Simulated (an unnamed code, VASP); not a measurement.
# InS in two plane-wave programs, part 2 of 2

One calculation is typed for both programs; each brings its own data sets. How far apart do they land? The cell is taken from a series of runs on this material, whose earlier steps may have relaxed, scaled, displaced or heated it; both programs get it as it stands.

VASP 6.6.1 and the unnamed code.

So far: Set-up; VASP: zone-centre phonons, PBEsol, pair 1.

### 3. The unnamed code: zone-centre phonons, PBEsol, pair 1

Level of this step: the unnamed code beside VASP: Kohn-Sham DFT, plane waves, PBEsol (unnamed code).

The unnamed code runs on its PAW soft_1 files.

The same cell, functional and mesh now go to the unnamed code, which takes its cutoff from its data sets.

File input.yaml:

```yaml
crystal:
  lattice:
    - [3.9595272061, 0.0, 0.0]
    - [-1.9797636031, 3.4290511475, 0.0]
    - [0.0, 0.0, 33.7]
  atoms:
    - { symbol: In, position: [0.3333333333, 0.6666666667, 0.3677133876] }
    - { symbol: In, position: [0.3333333333, 0.6666666667, 0.2851056035] }
    - { symbol: S, position: [0.6666666667, 0.3333333333, 0.4009365287] }
    - { symbol: S, position: [0.6666666667, 0.3333333333, 0.2518824624] }
  periodic: [true, true, false]
kpoints:
  mp_grid: { grid: [9, 9, 1] }
hamiltonian:
  xc: pbesol
  pseudopotentials: { kind: paw, paw: { folder: soft_1 }, xc_functional: pbe }
scf:
  occupations: { method: fixed }
output:
  eigenvalues: true
phonons:
  method: dfpt
```

On the command line:

```console
$ dft run input.yaml --threads 4 --pin off --max-ram 16384MiB --backend cpu --events-out ev --progress --plain --runs-dir out
```

Numbers of over 12 decimals in the logs are rounded to 6 here.

The log of the run:

```text
Warning: crystal.symmetry: narrowed to the stabiliser of the run's FFT grids — unitary ops 12 → 6. A phonons.method: dfpt run fills in the rows of the dynamical matrix that it does not solve by its symmetry operations, which is exact only for operations that map its FFT grids onto themselves: filled in by any other, the frequencies could depend on the order in which like atoms are typed, or, by more than the grids' own error, on where the crystal sits among the grids' points. Excluded: 6 operations. The run can therefore solve more perturbations, solve them on more k-points, or both, and cost more. [rest of the remark cut]
Engine: dft, aarch64-unknown-linux-gnu
Pseudopotentials: kind: paw
Pseudopotential: In, paw, valence charge 13, recommended cutoff 420 eV (normal), soft_1/In.paw
Pseudopotential: S, paw, valence charge 6, recommended cutoff 420 eV (normal), soft_1/S.paw
Functional definition: PBEsol
  exchange = pbesol_x
  correlation = pbesol_c
Crystal: 4 atoms, lattice volume = 457.559 Å³
Basis set: ecut = 420 eV, 9005 PW (Γ), exchange–correlation on 54×54×480 points (8 copies of the dense FFT grid, shifted against one another)
Bands: 23, of which v1, the nominal top of the filled ones, is band 19 counted from 1 (18 counted from 0)
Symmetry: 12 space group operations
k-points: 25 of 81 (irreducible under 2 space group operations, time reversal used)
Non-local potential: In, projectors of the file, l = 0: 2, l = 1: 2, l = 2: 2, l = 3: 1
Non-local potential: S, projectors of the file, l = 0: 2, l = 1: 2, l = 2: 1
PAW form: soft (Blöchl's): semilocal exchange-correlation on the pseudo side does not see the compensation charge
PAW frozen core: In, regenerated for the run's functional, and the local potential with it (the file was generated under x = pbe(κ = 0.804, μ = 0.219515), c = pbe(β = 0.066725))
PAW frozen core: S, regenerated for the run's functional, and the local potential with it (the file was generated under x = pbe(κ = 0.804, μ = 0.219515), c = pbe(β = 0.066725))
PAW one-centre angular grid: In, 590 points (default); XC on 64 Gauss nodes
PAW one-centre angular grid: S, 110 points (default); XC on 64 Gauss nodes
Initial density: superposition of atomic densities (neutral atoms: chi_scale 0, normalization atom)
Initial wavefunctions: pseudopotential atomic-orbital guess
Functional: x = pbesol(κ = 0.804, μ = 0.123457), c = pbesol(β = 0.046)
SCF iter   1: F=—  HF=-12823.511037 eV  |F-HF|=—  |Δ(HF+E_count)|=         —  Δρ=1.74e-2  dr2=2.77e0  ethr=3.10e-3  ⟨swp⟩=7.4  Hψ=3364  notcnv=0  defer=48
preconditioner: auto → Resta (q_TF=auto, 1.802 Å⁻¹)  ε∞=1.7  [insulator: Δε(μ)=1.638 eV  Ē_g=12.942 eV  n_scr=18 (ndim 8)  ℏωp=10.7 eV  f_vac=0.734  ε∞_Penn≈1.7  vacuum switching on, ρ_ref=1.2e-2 e/Å³]
SCF iter   2: F=—  HF=-12822.859467 eV  |F-HF|=—  |Δ(HF+E_count)|=   6.52e-1  Δρ=8.93e-3  dr2=6.65e-1  ethr=3.10e-3  ⟨swp⟩=5.0  Hψ=1695  notcnv=0  defer=49
SCF iter   3: F=—  HF=-12822.762338 eV  |F-HF|=—  |Δ(HF+E_count)|=   9.71e-2  Δρ=4.47e-3  dr2=1.09e-1  ethr=1.75e-3  ⟨swp⟩=4.6  Hψ=1340  notcnv=0  defer=50
SCF iter   4: F=—  HF=-12822.750025 eV  |F-HF|=—  |Δ(HF+E_count)|=   1.23e-2  Δρ=1.85e-3  dr2=1.52e-2  ethr=2.86e-4  ⟨swp⟩=3.6  Hψ=1259  notcnv=0  defer=50
SCF iter   5: F=—  HF=-12822.748675 eV  |F-HF|=—  |Δ(HF+E_count)|=   1.35e-3  Δρ=3.47e-4  dr2=7.26e-4  ethr=4.00e-5  ⟨swp⟩=2.9  Hψ=1083  notcnv=0  defer=50
SCF iter   6: F=—  HF=-12822.748726 eV  |F-HF|=—  |Δ(HF+E_count)|=   5.10e-5  Δρ=7.10e-5  dr2=2.69e-5  ethr=1.91e-6  ⟨swp⟩=3.2  Hψ=1513  notcnv=0  defer=50
SCF iter   7: F=—  HF=-12822.748731 eV  |F-HF|=—  |Δ(HF+E_count)|=   4.86e-6  Δρ=2.43e-5  dr2=6.31e-6  ethr=7.07e-8  ⟨swp⟩=2.7  Hψ=1198  notcnv=0  defer=50
SCF iter   8: F=—  HF=-12822.748730 eV  |F-HF|=—  |Δ(HF+E_count)|=   9.35e-7  Δρ=5.22e-6  dr2=2.05e-7  ethr=1.66e-8  ⟨swp⟩=3.5  Hψ=1190  notcnv=0  defer=50
SCF iter   9: F=—  HF=-12822.748765 eV  |F-HF|=—  |Δ(HF+E_count)|=   3.46e-5  Δρ=4.87e-7  dr2=9.04e-10  ethr=5.40e-10  ⟨swp⟩=3.7  Hψ=1557  notcnv=0  defer=49
SCF iter  10: F=—  HF=-12822.748765 eV  |F-HF|=—  |Δ(HF+E_count)|=  6.48e-10  Δρ=2.07e-7  dr2=2.31e-10  ethr=1.00e-12  ⟨swp⟩=23.0  Hψ=7194  notcnv=0
SCF iter  11: F=-12822.748765 eV  HF=-12822.748765 eV  |F-HF|=8.19e-11  |Δ(HF+E_count)|=  1.09e-11  Δρ=3.10e-8  dr2=5.81e-12  ethr=1.00e-12  ⟨swp⟩=8.6  Hψ=3743  notcnv=0
SCF 1 converged in 11 iterations: F = -12822.748765 eV  dr2 = 5.81e-12
  greatest PAW one-centre occupation: 0.982 electrons in one spin orbital (limit 2), on the In atom at site 0 (counted from 0), in its partial waves of l = 2
DFPT response loops at Γ: preconditioner auto → none (the input reference at scf.mixing.eps_inf says where Resta's filter doesn't serve); β = 0.50; Broyden in place of MSR1
SCF converged after 11 iterations
Free energy (F): -12822.748765 eV
Harris-Foulkes:  -12822.748765 eV  (|F-HF|=8.19e-11)
Internal energy: -12822.748765 eV  (E = F + TS)
E sigma→0 (E₀):  -12822.748765 eV
Fermi energy:    -6.222130 eV
--- Per-component energies (eV) ---
  E_band       = -594.938065
  E_kinetic    = 645.670243
  E_local      = -62849.720117  (includes V_loc(G=0)·N_el)
  E_nonlocal   = 726.647824
  E_hartree    = 30899.280444
  E_xc         = -457.198005
  E_vxc        = -341.516681  (∫ρ·V_xc dr)
  E_paw        = -9461.082383  (= ΣΔE_a)
  E_vpaw       = -574.580419  (= ΣTr[D̂ρ^β])
  E_aug_tail   = 0.000261  (compensation charges beyond the density's cutoff)
  E_ewald      = 27673.057263
  E_core_change = 0.595706  (= ΣΔE_core)
  E_smearing   = -0.000000  (= −TS)
  E_closure    = 0.000000  (closes the sum)
  Σ components = -12822.748765   (vs F -12822.748765, Δ=0.00e0)
--- Band table (eV; the first three rows and the last of 25) ---
  k-point 0: bands = [... 15 lower, -7.2877, -7.2147, -7.2147, -6.3196, -4.8517, -3.4686, -1.1414, -1.1414]
  k-point 1: bands = [... 15 lower, -7.7174, -7.4238, -7.3346, -6.2356, -4.3070, -2.9694, -1.7295, -1.0032]
  k-point 2: bands = [... 15 lower, -8.1236, -7.7383, -7.6141, -6.2553, -3.6409, -3.0960, -1.6041, -1.1431]
  k-point 24: bands = [... 15 lower, -8.7390, -8.6589, -7.8761, -6.6600, -3.1377, -3.0025, -1.8983, -0.8173]
--- Phonons (Γ-DFPT): 8 representative perturbations + reference, on 25 of 81 k-points (Σ response iterations 33) ---
  ASR residual: 3.457e-5 → 0.000e0 eV/Å²; symmetrization residual: 3.608e-5 eV/Å²
  The last average, over the group as it would stand without the narrowing to the FFT grids, took up to 4.761e-6 eV/Å² of the zone centre's force constants
  ASR residual per site (eV/Å²): 1.38e-5 1.96e-5 1.99e-5 3.46e-5
  Γ frequencies (cm⁻¹): 0.00 0.00 0.00 42.21 42.21 132.92 239.36 239.36 241.48 241.48 261.12 270.09
  non-analytic LO–TO correction: not included (Born effective charges unavailable; polar crystals: no LO–TO splitting at Γ)
```

Elapsed: 80 s, on 4 threads of Arm Neoverse V1, shared host; peak memory 1.5 GiB.

### 4. Comparison

Known differences besides the potentials themselves: fixed occupations in the unnamed code, narrow Gaussian smearing in VASP; the unnamed code cuts the interaction across the vacuum, VASP repeats the sheet with a dipole correction (LDIPOL); the cutoff is 420 eV in the unnamed code and 500 eV in VASP; the unnamed code makes its cores anew for this functional, VASP keeps those of its PBE data sets. Total energies have different zeros and are not compared.

Compared:

| quantity | unnamed code | VASP | difference |
| --- | --- | --- | --- |
| frequency 1 of the sorted lists (cm⁻¹) | 0.0 | -108.1 | +108.1 |

That frequency is where the two lists differ most. Here are all the zone-centre modes by rising frequency (cm⁻¹; imaginary ones negative). Three are rigid translations and should lie at zero:

| program | modes |
| --- | --- |
| unnamed code | 0.0, 0.0, 0.0, 42.2, 42.2, 132.9, 239.4, 239.4, 241.5, 241.5, 261.1, 270.1 |
| VASP | -108.1, -0.8, -0.8, 38.3, 38.3, 130.7, 238.2, 238.2, 240.2, 240.2, 270.3, 309.6 |

Not compared: the zone-centre modes one by one (VASP has an acoustic mode far from zero). Where the cell holds vacuum, a pressure given here is an average over it and none of the material.

### 5. VASP: zone-centre phonons, PBEsol, pair 2

Second derivatives magnify differences that forces hide, and they need a tight electronic threshold.

File INCAR:

```
SYSTEM = InS
PREC = Accurate
ENCUT = 500
EDIFF = 1E-08
NELM = 120
ISMEAR = 0
SIGMA = 0.01
LREAL = .FALSE.
ALGO = Normal
GGA = PS
NBANDS = 25
LORBIT = 11
LWAVE = .FALSE.
LCHARG = .FALSE.
ISIF = 2
LDIPOL = .TRUE.
IDIPOL = 3
DIPOL = 0.5 0.5 0.326
LVHAR = .TRUE.
IBRION = 8
LASPH = .TRUE.
GGA_COMPAT = .FALSE.
EFERMI = MIDGAP
NELMDL = -8
KPAR = 2
```

File POSCAR:

```
InS
1.0
    3.9979692178      0.0000000000      0.0000000000
   -1.9989846089      3.4623429062      0.0000000000
    0.0000000000      0.0000000000     33.7000000000
In S
2 2
Direct
    0.3333333333      0.6666666667      0.3677459079
    0.3333333333      0.6666666667      0.2850730832
    0.6666666667      0.3333333333      0.4002843877
    0.6666666667      0.3333333333      0.2525346034
```

File KPOINTS:

```
Automatic mesh
0
Gamma
9 9 1
0 0 0
```

Potentials, in the order of the species: In_d and S (PBE family, release 64).

On the command line:

```console
$ mpirun -np 2 vasp_std
```

The log of the run:

```text
[banner, memory and clock lines left out]
running    2 mpi-ranks, on    1 nodes
[...]
[... a notice as in an earlier step ...]

 LDA part: xc-table for (Slater+PW92), standard interpolation
 POSCAR, INCAR and KPOINTS ok, starting setup
[...]
entering main loop
       N       E                     dE             d eps       ncg     rms          rms(c)
DAV:   1     0.301818502584E+03    0.30182E+03   -0.14614E+04   688   0.113E+03
DAV:   2     0.214800522445E+02   -0.28034E+03   -0.27646E+03   703   0.288E+02
DAV:   3    -0.165373024813E+02   -0.38017E+02   -0.37794E+02   837   0.127E+02
DAV:   4    -0.174342252171E+02   -0.89692E+00   -0.89526E+00   748   0.263E+01
[...]
DAV:  30    -0.166996198649E+02   -0.29859E-07    0.20640E-10   507   0.719E-05    0.121E-05
DAV:  31    -0.166996198779E+02   -0.13008E-07    0.34983E-10   450   0.420E-05    0.661E-06
DAV:  32    -0.166996198810E+02   -0.30582E-08    0.41186E-10   423   0.314E-05
   1 F= -.16699620E+02 E0= -.16699620E+02  d E =0.000000E+00
[...]
RMM:  12    -0.103558761306E+00   -0.16768E-07    0.55150E-08  4322   0.375E-05    0.163E-05
RMM:  13    -0.103558710160E+00    0.51146E-07   -0.23971E-08  3955   0.196E-05    0.193E-05
RMM:  14    -0.103558709118E+00    0.10417E-08   -0.54693E-09  3837   0.125E-05    0.506E-06
 first order change of Fermi-energy  -0.30997E-05
 force on displaced ion       3 direction 1 :  -5.250  -0.001  -0.000
 Linear response progress:
  Degree of freedom:   4/  4
       N       E                     dE             d eps       ncg     rms          rms(c)
RMM:   1    -0.200545218916E+00   -0.20055E+00   -0.29394E-01  1202   0.611E+00
RMM:   2    -0.138130187691E+00    0.62415E-01   -0.16475E-01   955   0.335E+00    0.336E-01
RMM:   3    -0.127076735555E+00    0.11053E-01   -0.75903E-03  1018   0.134E+00    0.910E-02
RMM:   4    -0.127601910815E+00   -0.52518E-03   -0.20915E-03  1020   0.463E-01    0.624E-02
[...]
RMM:  27    -0.127990936381E+00    0.85099E-07    0.51195E-08  1157   0.242E-05    0.116E-05
RMM:  28    -0.127990833961E+00    0.10242E-06    0.55820E-08  1141   0.284E-05    0.517E-06
RMM:  29    -0.127990829220E+00    0.47411E-08   -0.78673E-09  1108   0.168E-05    0.428E-06
 first order change of Fermi-energy  -0.53983E+00
 force on displaced ion       3 direction 3 :   0.000  -0.000  -8.273
 Linear response finished
```

OUTCAR, selected parts (step 5):

```text
  Total       -2.3848692     -2.3848692     -0.0212523     -0.0000000      0.0000000     -0.0000000
  in kB       -8.1909774     -8.1909774     -0.0729924     -0.0000000      0.0000000     -0.0000000
  external PRESSURE =      -5.4849824 kB  Pullay stress =       0.0000000 kB

 POSITION                                       TOTAL-FORCE (eV/Angst)
 -----------------------------------------------------------------------------------
     -0.00000      2.30823     12.39304        -0.000000      0.000000     -0.014135
     -0.00000      2.30823      9.60696        -0.000000      0.000000      0.014135
      1.99898      1.15411     13.48958         0.000000     -0.000000      0.011375
      1.99898      1.15411      8.51042        -0.000000     -0.000000     -0.011375
 -----------------------------------------------------------------------------------
    total drift:                               -0.000000      0.000000     -0.000138

[... 1 part as in an earlier step ...]

[... 1 further part left out ...]
```

### 6. The unnamed code: zone-centre phonons, PBEsol, pair 2

The same cell, functional and mesh now go to the unnamed code, which takes its cutoff from its data sets.

The cell is taken from a series of runs on this material, whose earlier steps may have relaxed, scaled, displaced or heated it; both programs get it as it stands.

input.yaml, the sections that differ from step 3:

```yaml
crystal:
  lattice:
    - [3.9979692178, 0.0, 0.0]
    - [-1.9989846089, 3.4623429062, 0.0]
    - [0.0, 0.0, 33.7]
  atoms:
    - { symbol: In, position: [0.3333333333, 0.6666666667, 0.3677459079] }
    - { symbol: In, position: [0.3333333333, 0.6666666667, 0.2850730832] }
    - { symbol: S, position: [0.6666666667, 0.3333333333, 0.4002843877] }
    - { symbol: S, position: [0.6666666667, 0.3333333333, 0.2525346034] }
  periodic: [true, true, false]
# kpoints, hamiltonian, scf, output, phonons: as in step 3
```

On the command line:

```console
$ dft run input.yaml --threads 4 --pin off --max-ram 16384MiB --backend cpu --events-out ev --progress --plain --runs-dir out
```

The log of the run:

```text
[...]
Crystal: 4 atoms, lattice volume = 466.487 Å³
Basis set: ecut = 420 eV, 9221 PW (Γ), exchange–correlation on 54×54×480 points (8 copies of the dense FFT grid, shifted against one another)
Bands: 23, of which v1, the nominal top of the filled ones, is band 19 counted from 1 (18 counted from 0)
Symmetry: 12 space group operations
[...]
k-point 1: bands = [... 15 lower, -7.7314, -7.4672, -7.3751, -6.1823, -4.4152, -3.0735, -1.8065, -1.1038]
  k-point 2: bands = [... 15 lower, -8.0688, -7.7747, -7.6476, -6.2056, -3.7323, -3.1500, -1.6911, -1.1517]
  k-point 24: bands = [... 15 lower, -8.6848, -8.6536, -7.8155, -6.6244, -3.1096, -3.0432, -1.9054, -0.8478]
[...]
ASR residual: 1.935e-5 → 0.000e0 eV/Å²; symmetrization residual: 4.059e-5 eV/Å²
[...]
ASR residual per site (eV/Å²): 1.94e-5 1.65e-5 5.85e-6 2.87e-6
[...]
[key lines of the parts left out:]
SCF converged after 11 iterations
Free energy (F): -12822.708619 eV
Fermi energy:    -6.168570 eV
```

Wall time 89 s (4 threads of Arm Neoverse V1, shared host); peak memory 1.5 GiB.

### 7. Differences

Compared:

| quantity | unnamed code | VASP | difference |
| --- | --- | --- | --- |
| frequency 1 of the sorted lists (cm⁻¹) | 0.0 | -107.9 | +107.9 |

That frequency is where the two lists differ most. Here are all the zone-centre modes by rising frequency (cm⁻¹; imaginary ones negative). Three are rigid translations and should lie at zero:

| program | modes |
| --- | --- |
| unnamed code | 0.0, 0.0, 0.0, 42.1, 42.1, 132.2, 235.4, 235.4, 237.5, 237.5, 253.9, 263.4 |
| VASP | -107.9, -0.2, -0.2, 41.8, 41.8, 132.1, 234.6, 234.6, 236.6, 236.6, 264.1, 303.0 |

Not compared: the zone-centre modes one by one (VASP has an acoustic mode far from zero). Where the cell holds vacuum, a pressure given here is an average over it and none of the material.

### 8. Summary of results

- difference in frequency 1 of the sorted lists (zone-centre phonons, PBEsol, pair 1): 108 cm⁻¹
- difference in frequency 1 of the sorted lists (zone-centre phonons, PBEsol, pair 2): 108 cm⁻¹

In words: The difference in frequency 1 of the sorted lists is 108 cm⁻¹ (zone-centre phonons, PBEsol, pair 1). What causes the difference of the zone-centre phonons, PBEsol, pair 1 pair stays open here. What causes the difference of the zone-centre phonons, PBEsol, pair 2 pair stays open here. Such differences can come from data sets, numerical settings and the points named under the comparisons, not from the functional's error against experiment.

### Correction: the dipole correction in a response run

The input of VASP's phonon run in step 5 combines linear response (IBRION = 8) with the dipole correction (LDIPOL). VASP doesn't warn of that, but in this version the combination can spoil the modes that move atoms along the normal. The modes show it: a free slab can be moved in any direction at no cost, so three of them must be zero, yet only two lie within 10 cm⁻¹ of zero.

The rerun leaves the dipole correction out. Changes to INCAR:

```diff
-LDIPOL = .TRUE.
-IDIPOL = 3
-DIPOL = 0.5 0.5 0.326
-LVHAR = .TRUE.
```

VASP rounds the bands to 28 for these ranks. The runs of the test:

| run | LDIPOL |
| --- | --- |
| first run | on |
| rerun | off |
| finite displacements | on |

The modes in cm⁻¹, with imaginary ones negative and each column sorted, so that a row need not be the same vibration throughout:

| no. | first run | rerun | finite displacements | unnamed code, unchanged |
| --- | --- | --- | --- | --- |
| 1 | -107.9 | -0.2 | -0.3 | 0.0 |
| 2 | -0.2 | -0.2 | -0.3 | 0.0 |
| 3 | -0.2 | 0.0 | -0.1 | 0.0 |
| 4 | 41.8 | 41.7 | 41.2 | 42.1 |
| 5 | 41.8 | 41.7 | 41.2 | 42.1 |
| 6 | 132.1 | 132.0 | 131.9 | 132.2 |
| 7 | 234.6 | 234.6 | 234.6 | 235.4 |
| 8 | 234.6 | 234.6 | 234.6 | 235.4 |
| 9 | 236.6 | 236.6 | 236.5 | 237.5 |
| 10 | 236.6 | 236.6 | 236.5 | 237.5 |
| 11 | 264.1 | 253.5 | 254.4 | 253.9 |
| 12 | 303.0 | 264.0 | 264.0 | 263.4 |

Finite displacements (IBRION = 6) are an independent check, and do work with the dipole correction. Row by row, the rerun and that check differ by at most 0.9 cm⁻¹. The first run was on 2 MPI ranks of Intel Xeon Platinum 8488C (Sapphire Rapids), shared host. The new runs used another build of VASP 6.6.1, on 8 MPI ranks of AMD EPYC (Zen 4) in a virtual machine, shared host.

Other runs of this study shared this setting, and were rerun too (modes are numbered from the lowest):

| run | quantity | first | rerun |
| --- | --- | --- | --- |
| PBEsol phonon run, first cell vector 3.960 Å | mode 1 (cm⁻¹) | -108.1 | -0.8 |
|  | mode 12 (cm⁻¹) | 309.6 | 270.9 |

Row by row, the first run and the rerun differ most at no. 1 (-107.9 against -0.2 cm⁻¹), no. 11 (264.1 against 253.5 cm⁻¹) and no. 12 (303.0 against 264.0 cm⁻¹). Row by row, the rerun and the unnamed code differ by at most 0.9 cm⁻¹. The new values replace the first ones. The other numbers above are still those of the first settings.

[Lines on the potential files, build, host, timing and source positions are cut from VASP's logs without a mark.]

[Logs are printed without paths, hosts, clocks, repeated set-up lines and the standing remarks that a program may print on its own settings, such as how far it seeks lower states.]

[Hosts, paths, dates, database ids (printed as entryN), source tags and the programs' standing remarks are cut or masked in the printed files.]

[VASP runs that did not converge can be left out without a line of their own.]
